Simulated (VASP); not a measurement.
# Gap, carriers and strain in SiC (F-43m), part 3 of 3

Wanted: where the band edges of SiC lie, how heavy the carriers are and how strain moves the gap. The start is a cell from a database of measured crystal structures.

VASP 6.6.1, plane waves and PAW; the level of theory is named at each step.

So far, least gap on mesh and path (eV): step 3 (bands on a dense mesh, LDA) 1.30; step 5 (bands with spin-orbit coupling, LDA, spin-orbit coupling) 1.30; step 8 (bands on the mesh of the strain series, LDA) 1.30; step 10 (bands of the strained cell, strain hydrostatic -0.5 %, LDA) 1.29; step 16 (bands of the strained cell, strain along x 0.5 %, LDA) 1.28.

### 18. Orbitals for bands with HSE06 (continued)

The PAW data sets were made with LDA, a small mismatch for this functional.

A gap read on the k-mesh alone can miss the band edges.

Numbers from this step:

```yaml
bands: 10
irreducible_k_points: 16
symmetry_operations: 24
free_energy_toten: -15.11 eV
fermi_energy: 8.362 eV
pressure: 2.024 GPa
least_direct_gap_at_k: 0.5, 0.5, 0
gap_on_the_k_mesh: 1.351 eV
least_direct_gap_on_the_k_mesh: 4.519 eV
```

At this level the gap is 1.35 eV on the k-mesh of the self-consistent run, which can miss the band edges.

### 19. Bands with HSE06

This step: HSE06; plane waves and PAW (Si, C) (VASP 6.6.1).

A quarter of screened exact exchange corrects much of the semilocal gap error; its cost forces a coarser mesh.

Contents of INCAR:

```
SYSTEM = SiC
PREC = Accurate
ENCUT = 520
EDIFF = 1E-06
NELM = 100
ISMEAR = 0
SIGMA = 0.02
LREAL = .FALSE.
ALGO = Normal
LHFCALC = .TRUE.
AEXX = 0.25
GGA = PE
HFSCREEN = 0.2
LASPH = .TRUE.
NBANDS = 10
PRECFOCK = Fast
LORBIT = 11
LWAVE = .FALSE.
LCHARG = .FALSE.
KPAR = 4
ISIF = 2
```

Contents of POSCAR:

```
SiC
1.0
    0.0000000000      2.1790000000      2.1790000000
    2.1790000000      0.0000000000      2.1790000000
    2.1790000000      2.1790000000      0.0000000000
Si C
1 1
Direct
    0.0000000000      0.0000000000      0.0000000000
    0.2500000000      0.2500000000      0.2500000000
```

Contents of KPOINTS:

```
Automatic mesh
0
Gamma
6 6 6
0 0 0
```

Contents of KPOINTS_OPT:

```
Line mode
8
Line-mode
Reciprocal
  0.00000000   0.00000000   0.00000000 GAMMA
  0.50000000   0.00000000   0.50000000 X

  0.50000000   0.00000000   0.50000000 X
  0.50000000   0.25000000   0.75000000 W

  0.50000000   0.25000000   0.75000000 W
  0.37500000   0.37500000   0.75000000 K

  0.37500000   0.37500000   0.75000000 K
  0.00000000   0.00000000   0.00000000 GAMMA

  0.00000000   0.00000000   0.00000000 GAMMA
  0.50000000   0.50000000   0.50000000 L

  0.50000000   0.50000000   0.50000000 L
  0.62500000   0.25000000   0.62500000 U

  0.62500000   0.25000000   0.62500000 U
  0.50000000   0.25000000   0.75000000 W

  0.50000000   0.25000000   0.75000000 W
  0.50000000   0.50000000   0.50000000 L

  0.50000000   0.50000000   0.50000000 L
  0.37500000   0.37500000   0.75000000 K

  0.62500000   0.25000000   0.62500000 U
  0.50000000   0.00000000   0.50000000 X
```

Potentials, in the order of the species: Si and C (LDA family, release 64).

The run starts from files that an earlier step left in the folder.

Command:

```
$ mpirun -np 4 vasp_std
```

Elapsed: 56 s, on 4 MPI ranks of Intel Xeon 6975P-C (Granite Rapids), shared host; peak memory 0.99 GiB.

This step gave:

| Property | Result |
| --- | --- |
| SCF cycles | 9 |
| free energy (TOTEN) | -17.53 eV |
| Fermi energy | 7.832 eV |
| pressure | -3.102 GPa |
| least gap on mesh and path | 2.254 eV |
| least direct gap on mesh and path | 5.735 eV |
| least direct gap at k | 0.5, 0, 0.5 |

The electronic bands at the labelled points (eV, zero at the valence-band top; v1 is the highest filled band, c1 the lowest empty one):

```tsv
point	v3	v2	v1	c1	c2	c3	c4
Γ	0.00	0.00	0.00	7.56	8.61	8.61	8.61
0.57 of the way	-4.47	-2.45	-2.45	4.45	6.96	12.90	12.90
X	-8.53	-3.48	-3.48	2.25	5.38	15.93	15.93
0.43 of the way	-8.27	-4.22	-4.18	3.63	6.74	14.14	15.56
W	-7.67	-5.43	-5.04	6.35	10.92	11.05	11.05
0.43 of the way	-7.80	-5.76	-4.08	5.53	9.54	11.79	12.94
K	-7.95	-6.01	-2.83	4.11	9.09	13.52	14.20
0.43 of the way	-5.65	-3.84	-0.85	7.52	9.59	9.96	10.83
Γ	0.00	0.00	0.00	7.56	8.61	8.61	8.61
0.43 of the way	-3.77	-0.53	-0.53	7.40	9.28	9.28	10.48
L	-9.33	-1.15	-1.15	6.65	8.49	8.49	11.59
0.57 of the way	-8.57	-4.20	-2.03	5.57	9.87	10.84	12.71
U	-7.95	-6.01	-2.83	4.11	9.09	13.52	14.20
0.57 of the way	-7.80	-5.76	-4.08	5.53	9.54	11.79	12.94
W	-7.67	-5.43	-5.04	6.35	10.92	11.05	11.05
0.57 of the way	-8.75	-3.49	-2.10	6.54	8.33	10.95	12.77
L	-9.33	-1.15	-1.15	6.65	8.49	8.49	11.59
0.57 of the way	-8.57	-4.20	-2.03	5.57	9.87	10.84	12.71
K	-7.95	-6.01	-2.83	4.11	9.09	13.52	14.20
jump to U	-7.95	-6.01	-2.83	4.11	9.09	13.52	14.20
0.57 of the way	-8.40	-4.33	-3.36	2.87	6.15	15.35	15.54
X	-8.53	-3.48	-3.48	2.25	5.38	15.93	15.93
```

Of the projections kept (Si, C), the largest for each band there; the rest of the weight can lie on other orbitals:

```tsv
point	v3	v2	v1	c1	c2	c3	c4
Γ	C 0.88	C 0.88	C 0.88	C 0.79	Si 0.98	Si 0.98	Si 0.98
X	Si 0.66	C 0.58	C 0.58	Si 0.53	Si 0.90	C 0.59	C 0.59
W	Si 0.69	C 0.61	Si 0.53	C 0.98	Si 0.69	Si 0.72	C 0.52
K	Si 0.67	C 0.52	C 0.61	Si 0.56	C 0.51	C 0.51	C 0.61
Γ	C 0.88	C 0.88	C 0.88	C 0.79	Si 0.98	Si 0.98	Si 0.98
L	Si 0.61	C 0.72	C 0.72	Si 0.59	Si 0.91	Si 0.91	C 0.94
```

At this level the gap is 2.25 eV.

The path shows an indirect gap of 2.25 eV (valence top at Γ, conduction bottom at X). The least direct gap is 5.74 eV.

### 20. Summary of results

* gap, LDA: 1.30 eV
* gap with spin-orbit coupling: 1.30 eV
* gap, HSE06 without spin-orbit coupling: 2.25 eV
* electron masses, over the table's valid entries, with spin-orbit coupling: 0.23 to 0.68 electron masses
* hole masses, over the table's valid entries, with spin-orbit coupling: 0.44 to 0.59 electron masses
* mean electronic dielectric constant: 6.98

In this F-43m structure the LDA gap is 1.30 eV and indirect; the smallest direct gap is 4.50 eV. Spin-orbit coupling changes the gap by -5 meV on the same mesh. HSE06, on a coarser mesh, gives 2.25 eV, 0.95 eV more. Along x and y spin-orbit coupling splits an edge linearly in k, so no single mass describes it there; the table's values are means over the split pair. For the other bands and directions, the masses of the two step lengths differ by up to 2 %, so those bands are near parabolic there; other directions were not tested. The strain series leaves spin-orbit coupling out, which changes how the degenerate or nearly degenerate top splits under uniaxial strain, so those slopes would differ with it. Stretching all axes by 0.5 % moves the gap by +13 meV. Where a small direct gap sets a mass, a semilocal functional that makes the gap too small makes the mass too light; phonons, excitons and temperature are left out.

Comparison with the measured values:

| quantity | measured | LDA | LDA, spin-orbit coupling | HSE06 |
| --- | --- | --- | --- | --- |
| band gap (least gap) (eV) | 2.4 | 1.30 (-1.10 eV) | 1.30 (-1.10 eV) | 2.25 (-0.15 eV) |
| ε∞ (mean of the tensor) | 6.49 | 6.98 (+7.6 %) | - | - |

Cost of the run behind each band gap, in core time: LDA 24 s, LDA, spin-orbit coupling 42 s, HSE06 3.7 min.

Measured values from pmc:7200658 (2020) and arxiv:astro-ph/9903031 (1999).

**Verdict.** For the band gap, of the levels listed nearest comes HSE06 (-0.15 eV, good agreement) and farthest LDA, spin-orbit coupling (-1.10 eV, a clear miss). Zero-point and thermal motion shift the measured gap. The ε∞ is off by +7.6 %: fair agreement. The grades are ours: good and fair within 7 and 18 % for the ε∞.

[Lines on the potential files, build, host, timing and source positions are cut from VASP's logs without a mark.]

[Logs are printed without paths, hosts, clocks, repeated set-up lines and the standing remarks that a program may print on its own settings, such as how far it seeks lower states.]

[Hosts, paths, dates, database ids (printed as entryN), source tags and the programs' standing remarks are cut or masked in the printed files.]

[In band tables of VASP the shares of atoms and orbitals are scaled to a sum of 1 inside the atoms' spheres.]

[Gaps and slopes under strain along one axis are those of the sampled path and mesh points; where strain splits equal valleys, another of them can be the edge.]
